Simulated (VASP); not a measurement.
# Sb3I2 (Pm-3m) in VASP: notebook

One crystal, Sb3I2, is run at these levels: PBE; tasks: relaxation of cell and atoms.

All numbers are computed with VASP 6.6.1; they aren't measurements. Logs are shortened: lines on timing, memory, paths and dates and some standing lists are left out, and cuts for length are marked.

### Step 1. The crystal as given

It takes space group Pm-3m (No. 221, cubic). Conventional cell: a = 5.873 Å, b = 5.873 Å, c = 5.873 Å, α = 90.00°, β = 90.00°, γ = 90.00°. Sb (site symmetry 4/mmm) has 2 I at 2.94 Å as nearest neighbours. I (site symmetry m-3m) is surrounded by 6 Sb at 2.94 Å. Around I (site symmetry m-3m) lie 12 Sb at 4.15 Å.

The cell was built by a generator and needn't be a form met in nature.

### Step 2. Relaxation of cell and atoms, PBE, target pressure 5 GPa, at which the enthalpy is minimised

Input file INCAR:

```
  PREC = Accurate
  ENCUT = 600
  EDIFF = 1E-6
  ISMEAR = -1
  SIGMA = 0.05
  LREAL = F
  LASPH = T
  NELM = 100
  ALGO = Fast
  ISIF = 3
  LWAVE = F
  LCHARG = F
  GGA = PE
  IBRION = 2
  NSW = 40
  EDIFFG = -0.01
  PSTRESS = 50
```

Input file KPOINTS:

```
Automatic mesh
0
Gamma
  4 4 4
```

Input file POSCAR:

```
Sb3I2
1.0
    5.8734900000      0.0000000000      0.0000000000
    0.0000000000      5.8734900000      0.0000000000
    0.0000000000      0.0000000000      5.8734900000
Sb I
3 2
Direct
    0.5000000000      0.0000000000      0.0000000000
    0.0000000000      0.5000000000      0.0000000000
    0.0000000000      0.0000000000      0.5000000000
    0.0000000000      0.0000000000      0.0000000000
    0.5000000000      0.5000000000      0.5000000000
```

Potentials or basis: VASP PAW PBE potentials, release 64 (Sb, I).

Command:

```
> cat potpaw_PBE.64/Sb/POTCAR potpaw_PBE.64/I/POTCAR > POTCAR
> mpirun -np 1 vasp_std > vasp.out
```

OUTCAR:

```text
PREC = Accurate
   ENCUT = 600
   EDIFF = 1E-6
   ISMEAR = -1
   LREAL = F
   LASPH = T
   NELM = 100
   ISIF = 3
   GGA = PE
   IBRION = 2
   NSW = 40
   EDIFFG = -0.01
   PSTRESS = 50

 ion  position               nearest neighbor table
   1  0.500  0.000  0.000-   4 2.94   4 2.94
   2  0.000  0.500  0.000-   4 2.94   4 2.94
   3  0.000  0.000  0.500-   4 2.94   4 2.94
   4  0.000  0.000  0.000-   1 2.94   2 2.94   3 2.94   3 2.94   2 2.94   1 2.94
   5  0.500  0.500  0.500-

  LATTYP: Found a simple cubic cell.
 ALAT       =     5.8734900000

  Lattice vectors:

 A1 = (   5.8734900000,   0.0000000000,   0.0000000000)
 A2 = (   0.0000000000,   5.8734900000,   0.0000000000)
 A3 = (   0.0000000000,   0.0000000000,   5.8734900000)

Analysis of symmetry for initial positions (statically):
=====================================================================
 Subroutine PRICEL returns:
 Original cell was already a primitive cell.

 Routine SETGRP: Setting up the symmetry group for a
 simple cubic supercell.

 Subroutine GETGRP returns: Found 48 space group operations
 (whereof 48 operations were pure point group operations)
 out of a pool of 48 trial point group operations.

The static configuration has the point symmetry O_h .

Analysis of symmetry for dynamics (positions and initial velocities):
=====================================================================
 Subroutine PRICEL returns:
 Original cell was already a primitive cell.

 Routine SETGRP: Setting up the symmetry group for a
 simple cubic supercell.

 Subroutine GETGRP returns: Found 48 space group operations
 (whereof 48 operations were pure point group operations)
 out of a pool of 48 trial point group operations.

The dynamic configuration has the point symmetry O_h .

 Subroutine INISYM returns: Found 48 space group operations
 (whereof 48 operations are pure point group operations),
 and found     1 'primitive' translations

----------------------------------------------------------------------------------------

                                     Primitive cell

  volume of cell :     202.6230

  direct lattice vectors                    reciprocal lattice vectors
     5.873490000  0.000000000  0.000000000     0.170256526  0.000000000  0.000000000
     0.000000000  5.873490000  0.000000000     0.000000000  0.170256526  0.000000000
     0.000000000  0.000000000  5.873490000     0.000000000  0.000000000  0.170256526

  length of vectors
     5.873490000  5.873490000  5.873490000     0.170256526  0.170256526  0.170256526

  position of ions in fractional coordinates (direct lattice)
     0.500000000  0.000000000  0.000000000
     0.000000000  0.500000000  0.000000000
     0.000000000  0.000000000  0.500000000
     0.000000000  0.000000000  0.000000000
     0.500000000  0.500000000  0.500000000

  ion indices of the primitive-cell ions
   primitive index   ion index
                 1           1
                 2           2
                 3           3
                 4           4
                 5           5

----------------------------------------------------------------------------------------

 KPOINTS: Automatic mesh

Automatic generation of k-mesh.
 Grid dimensions read from file:
 generate k-points for:    4    4    4

 Generating k-lattice:

  Cartesian coordinates                     Fractional coordinates (reciprocal lattice)
     0.042564131  0.000000000  0.000000000     0.250000000  0.000000000  0.000000000
     0.000000000  0.042564131  0.000000000     0.000000000  0.250000000  0.000000000
     0.000000000  0.000000000  0.042564131     0.000000000  0.000000000  0.250000000

  Length of vectors
     0.042564131  0.042564131  0.042564131

  Shift w.r.t. Gamma in fractional coordinates (k-lattice)
     0.000000000  0.000000000  0.000000000

 Subroutine IBZKPT returns following result:
 ===========================================

 Found     10 irreducible k-points:

 Following reciprocal coordinates:
            Coordinates               Weight
  0.000000  0.000000  0.000000      1.000000
  0.250000  0.000000  0.000000      6.000000
  0.500000  0.000000  0.000000      3.000000
  0.250000  0.250000  0.000000     12.000000
  0.500000  0.250000  0.000000     12.000000
  0.500000  0.500000  0.000000      3.000000
  0.250000  0.250000  0.250000      8.000000
  0.500000  0.250000  0.250000     12.000000
  0.500000  0.500000  0.250000      6.000000
  0.500000  0.500000  0.500000      1.000000
   k-points           NKPTS =     10   k-points in BZ     NKDIM =     10   number of bands    NBANDS=     18
   number of dos      NEDOS =    301   number of ions     NIONS =      5
   total plane-waves  NPLWV = 110592
   dimension x,y,z NGX =    48 NGY =   48 NGZ =   48
   dimension x,y,z NGXF=    96 NGYF=   96 NGZF=   96
   ions per type =               3   2
   NGX,Y,Z   is equivalent  to a cutoff of  13.59, 13.59, 13.59 a.u.
   NGXF,Y,Z  is equivalent  to a cutoff of  27.17, 27.17, 27.17 a.u.
 SYSTEM =  unknown system
   PREC   = accura    normal or accurate (medium, high low for compatibility)
   ISTART =      0    job   : 0-new  1-cont  2-samecut
   ICHARG =      2    charge: 1-file 2-atom 10-const
   ISPIN  =      1    spin polarized calculation?
   LNONCOLLINEAR =      F non collinear calculations
   LSORBIT =      F    spin-orbit coupling
   LASPH  =      T    aspherical Exc in radial PAW
   ENCUT  =  600.0 eV  44.10 Ry    6.64 a.u.  11.73 11.73 11.73*2*pi/ulx,y,z
   NELM   =    100;   NELMIN=  2; NELMDL= -5     # of ELM steps
   EDIFF  = 0.1E-05   stopping-criterion for ELM
   LREAL  =      F    real-space projection
   EDIFFG = -.1E-01   stopping-criterion for IOM
   NSW    =     40    number of steps for IOM
   IBRION =      2    ionic relax: 0-MD 1-quasi-New 2-CG
   NFREE  =      1    steps in history (QN), initial steepest desc. (CG)
   ISIF   =      3    stress and relaxation
   ISYM   =      2    0-nonsym 1-usesym 2-fastsym
   POTIM  = 0.5000    time-step for ionic-motion
   TEBEG  =    0.0;   TEEND  =   0.0 temperature during run
   PSTRESS=   50.0 pullay stress
   NELECT =      29.0000    total number of electrons
   NUPDOWN=      -1.0000    fix difference up-down
   EMIN   =  10.00;   EMAX   =-10.00  energy-range for DOS
   EFERMI =   0.00;   METHOD = LEGACY
   ISMEAR =    -1;   SIGMA  =   0.05  broadening in eV -4-tet -1-fermi 0-gaus
   EFERMI_NEDOS =   21; number of points for ismear=-14 and -15
   IALGO  =     68    algorithm
   IMIX   =      4    mixing-type and parameters
     AMIX     =   0.40;   BMIX     =  1.00
     AMIX_MAG =   1.60;   BMIX_MAG =  1.00
  volume/ion in A,a.u.               =      40.52       273.47
  Fermi-wavevector in a.u.,A,eV,Ry     =   0.856337  1.618242  9.977325  0.733313
  Thomas-Fermi vector in A             =   1.973223
   LORBIT       =      0    0 simple, 1 ext, 2 COOP (PROOUT), +10 PAW based schemes
   GGA     = PE    functional components
   LHFCALC =     F    Hartree Fock is set to
   AEXX    =    0.0000 exact exchange contribution
   IVDW    =     0    specifies the selected vdW correction
   LEPSILON=     F    determine dielectric tensor
   LRPA    =     F    only Hartree local field effects (RPA)
 conjugate gradient relaxation of ions
 non-spin polarized calculation
 RMM-DIIS sequential band-by-band and
  energy-cutoff  :      600.00
  volume of cell :      202.62
 maximum number of plane-waves:      6816
 NGX is ok and might be reduce to    48
   NGX = 23   NGY = 23   NGZ = 23

--------------------------------------- Ionic step        1  -------------------------------------------

 number of electron      28.9999996 magnetization

 Free energy of the ion-electron system (eV)
  ---------------------------------------------------
  ext. energy  EPLUGINS =         0.00000000
  ---------------------------------------------------
  free energy    TOTEN  =       -10.52654578 eV

  energy without entropy =      -10.45778637  energy(sigma->0) =      -10.49216608

 E-fermi :   3.7758     XC(G=0):  -8.3171

 val. band max:        3.7557789841   @ k =   0.5000   0.2500   0.2500
 cond. band min:       3.8037730698   @ k =   0.5000   0.0000   0.0000
 fundamental gap:      0.0479940856
 Fermi energy:         3.7757583515

 k-point     1 :       0.0000    0.0000    0.0000
  band No.  band energies     occupation
      1     -11.1480      2.00000
      2      -7.9671      2.00000
      3      -4.4671      2.00000
      4      -4.4671      2.00000
      5      -4.0653      2.00000
      6      -2.2847      2.00000
[... 10 lines left out ...]
     17       4.6280      0.00000
     18       7.5395      0.00000

 k-point     2 :       0.2500    0.0000    0.0000
  band No.  band energies     occupation
      1     -11.1112      2.00000
      2      -7.9659      2.00000
      3      -5.1063      2.00000
      4      -4.4577      2.00000
      5      -4.2242      2.00000
      6      -2.2368      2.00000
[... 10 lines left out ...]
     17       4.3105      0.00005
     18       5.9800      0.00000
[... 229 lines left out ...]
 POSITION                                       TOTAL-FORCE (eV/Angst)
 -----------------------------------------------------------------------------------
      2.77312     -0.00000      0.00000        -0.000000     -0.000000      0.000000
     -0.00000      2.77312      0.00000         0.000000     -0.000000      0.000000
      0.00000     -0.00000      2.77312        -0.000000      0.000000      0.000000
      0.00000      0.00000      0.00000        -0.000000     -0.000000      0.000000
      2.77312      2.77312      2.77312         0.000000      0.000000      0.000000
 -----------------------------------------------------------------------------------
    total drift:                               -0.000000     -0.000000      0.000000

  FREE ENERGIE OF THE ION-ELECTRON SYSTEM (eV)
  ---------------------------------------------------
  free  energy   TOTEN  =        -9.8736716619 eV

  energy  without entropy=       -9.8306125950  energy(sigma->0) =       -9.85214213

  enthalpy is  TOTEN    =        -4.5494796827 eV   P V=        5.3241919792

--------------------------------------- Ionic step        3  -------------------------------------------

 number of electron      28.9999998 magnetization

 Free energy of the ion-electron system (eV)
  ---------------------------------------------------
  ext. energy  EPLUGINS =         0.00000000
  ---------------------------------------------------
  free energy    TOTEN  =       -10.14973650 eV

  energy without entropy =      -10.09820693  energy(sigma->0) =      -10.12397171

 E-fermi :   5.0819     XC(G=0):  -8.8606

 val. band max:        5.0680413566   @ k =   0.5000   0.0000   0.0000
 cond. band min:       5.1115529008   @ k =   0.5000   0.2500   0.2500
 fundamental gap:      0.0435115441
 Fermi energy:         5.0819228918

 k-point     1 :       0.0000    0.0000    0.0000
  band No.  band energies     occupation
      1     -10.5789      2.00000
      2      -6.9909      2.00000
      3      -3.2383      2.00000
      4      -3.2383      2.00000
      5      -2.5754      2.00000
      6      -1.7628      2.00000
[... 10 lines left out ...]
     17       6.1354      0.00000
     18       8.5249      0.00000

 k-point     2 :       0.2500    0.0000    0.0000
  band No.  band energies     occupation
      1     -10.5303      2.00000
      2      -6.9956      2.00000
      3      -4.1901      2.00000
      4      -3.2228      2.00000
      5      -2.8569      2.00000
      6      -1.7025      2.00000
[... 10 lines left out ...]
     17       5.7118      0.00001
     18       7.7554      0.00000
[... 179 lines left out ...]
 VOLUME and BASIS-vectors are now :
 -----------------------------------------------------------------------------
  energy-cutoff  :      600.00
  volume of cell :      177.94
      direct lattice vectors                 reciprocal lattice vectors
     5.624615035 -0.000000000  0.000000000     0.177789945  0.000000000 -0.000000000
    -0.000000000  5.624615035  0.000000000     0.000000000  0.177789945  0.000000000
     0.000000000 -0.000000000  5.624615035    -0.000000000 -0.000000000  0.177789945

 POSITION                                       TOTAL-FORCE (eV/Angst)
 -----------------------------------------------------------------------------------
      2.81231     -0.00000      0.00000        -0.000000     -0.000000      0.000000
     -0.00000      2.81231      0.00000        -0.000000     -0.000000      0.000000
      0.00000     -0.00000      2.81231        -0.000000      0.000000      0.000000
      0.00000      0.00000      0.00000        -0.000000     -0.000000      0.000000
      2.81231      2.81231      2.81231         0.000000      0.000000      0.000000
 -----------------------------------------------------------------------------------
    total drift:                               -0.000000     -0.000000      0.000000

  FREE ENERGIE OF THE ION-ELECTRON SYSTEM (eV)
  ---------------------------------------------------
  free  energy   TOTEN  =       -10.1497365020 eV

  energy  without entropy=      -10.0982069277  energy(sigma->0) =      -10.12397171

  enthalpy is  TOTEN    =        -4.5966066094 eV   P V=        5.5531298927

 reached required accuracy - stopping structural energy minimisation
```

It took 84 s on 1 thread of Intel Xeon Platinum 8488C (Sapphire Rapids), shared host; peak memory 0.36 GiB.

Results:

```yaml
Free_energy: -10.1497 eV
Relaxed_volume: 35.59 Å³/atom
Relaxed_cell: a = 5.625 Å, b = 5.625 Å, c = 5.625 Å, α = 90.00°, β = 90.00°, γ = 90.00°
Space_group_after_relaxing_to_0.05_Å: Pm-3m (No. 221)
Energy_change_on_relaxing_the_enthalpy_is_what_falls: +75.4 meV/atom
Ionic_steps: 3
Pressure_after_relaxing: 5.0 GPa
```

Step by step:
| step | energy change (eV) | largest force (eV/Å) | pressure (GPa) | volume (Å³) |
| --- | --- | --- | --- | --- |
| 1 | 0.0000 | 0.0000 | 0.43 | 202.62 |
| 2 | 0.6529 | 0.0000 | 7.16 | 170.61 |
| 3 | 0.3768 | 0.0000 | 4.99 | 177.94 |

Final structure:
```
CELL_PARAMETERS angstrom
5.62462 0.00000 0.00000
0.00000 5.62462 0.00000
0.00000 0.00000 5.62462
ATOMIC_POSITIONS crystal
Sb 0.50000 0.00000 0.00000
Sb 0.00000 0.50000 0.00000
Sb 0.00000 0.00000 0.50000
I 0.00000 0.00000 0.00000
I 0.50000 0.50000 0.50000
```

Caveat: the cell is relaxed towards a set pressure, so the enthalpy falls and the energy may rise; the bands computed are all filled at some k points, so no gap is given. The run has no spin-orbit coupling, so splittings on I, Sb are missing.

(Continued in part 2 of 2.)

Checking the settings:

There is a warning in the output of one of the VASP runs behind these results (Sb3I2, PBE, 4×4×4 mesh):

```
Your highest band is occupied at some k-points! Unless you are
performing a calculation for an insulator or semiconductor, without
unoccupied bands, you have included TOO FEW BANDS!! Please increase
the parameter NBANDS in file INCAR to ensure that the highest band
is unoccupied at all k-points. It is always recommended to include
a few unoccupied bands to accelerate the convergence of
molecular-dynamics runs (even for insulators or semiconductors),
since the presence of unoccupied bands improves wavefunction
prediction and helps to suppress 'band-crossings'.
```

With 18 bands the highest one wasn't always empty. A run without an empty band can't tell whether further states should be occupied, and if they should, its results are off.

So the calculation was run again with this line in the INCAR, and nothing else changed:

```
NBANDS = 26
```

The warning no longer appears.

|  | first run | second run |
| --- | --- | --- |
| energy per atom, σ → 0 (eV) | -2.0248 | -2.0248 |
| relaxed volume per atom (Å³) | 35.59 | 35.59 |
| relaxed length of the first cell vector (Å) | 5.625 | 5.625 |

Here the values hardly move, which could only be known by checking.

Both runs used VASP 6.6.1, the later one in a build with local bug fixes. The second took 123 s on one core of an Intel Xeon Platinum 8259CL, on a shared host.
